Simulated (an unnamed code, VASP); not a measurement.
MgO in VASP and in the unnamed code

```
Mg O
1.0
     0.00000    2.13515    2.13515
     2.13515    0.00000    2.13515
     2.13515    2.13515    0.00000
Mg O
1 1
Direct
  0.00000 0.00000 0.00000
  0.48829 0.48829 0.51171
```

Change from the starting cell: all O atoms moved -0.050 Å, as atom 2 along Cartesian [0 0 1].

Alike in both runs: task single point; functional LDA; k mesh 10 × 10 × 10; occupations gaussian, width 0.05 eV; no spin polarisation.

|  | VASP | unnamed code |
| --- | --- | --- |
| version | VASP 6.6.1 | unnamed code |
| potentials or method | VASP PAW LDA potentials, release 64 (Mg_sv, O), cutoff 600 eV | scalar-relativistic, plane waves, PAW |
| valence electrons in the cell | 16 | 16 |

|  | VASP | unnamed code | unnamed code less VASP |
| --- | --- | --- | --- |
| gap on the k mesh at the Fermi level (eV) | 4.29 | 4.27 | -0.026 |
| least direct gap on the mesh (eV) | 4.29 | 4.27 | -0.026 |
| rms of the force components (eV/Å) | 0.122 | 0.116 | -0.0060 |

LDA's correlation is that of Perdew and Zunger in VASP and of Perdew and Wang (1992) in the unnamed code. Atom by atom the forces differ by 0.006 eV/Å (rms over components).

Noted on VASP's run: the cutoff is short for stress, so the pressure is rough.

Follow-up:

A setting needs another look in the VASP run above. ENCUT = 600 eV leaves little margin over the default cutoff (ENMAX) of the Mg_sv potential. An incomplete basis shows most in the stress, where it acts as a false pressure (Pulay stress), and so also in a relaxed cell. The usual choice for stresses is about 1.3 times the largest ENMAX.

So the calculation was run again with this line in the INCAR, all else as before:

```
ENCUT = 650
```

|  | first run | second run |
| --- | --- | --- |
| pressure (GPa) | -11.23 | -11.57 |
| gap on the k mesh (eV) | 4.29 | 4.29 |
| largest force on an atom (eV/Å) | 0.212 | 0.211 |

With the change the pressure falls by 0.34 GPa. As far as this setting goes, the second run's values are the better ones. The other settings and the input cell are as before, and weren't tested.

Both runs used VASP 6.6.1, the later one in a build with local bug fixes that don't change this comparison.

Launch command of the VASP run:

```sh
cat potpaw_LDA.64/Mg_sv/POTCAR potpaw_LDA.64/O/POTCAR > POTCAR
mpirun -np 1 vasp_std > vasp.out
```
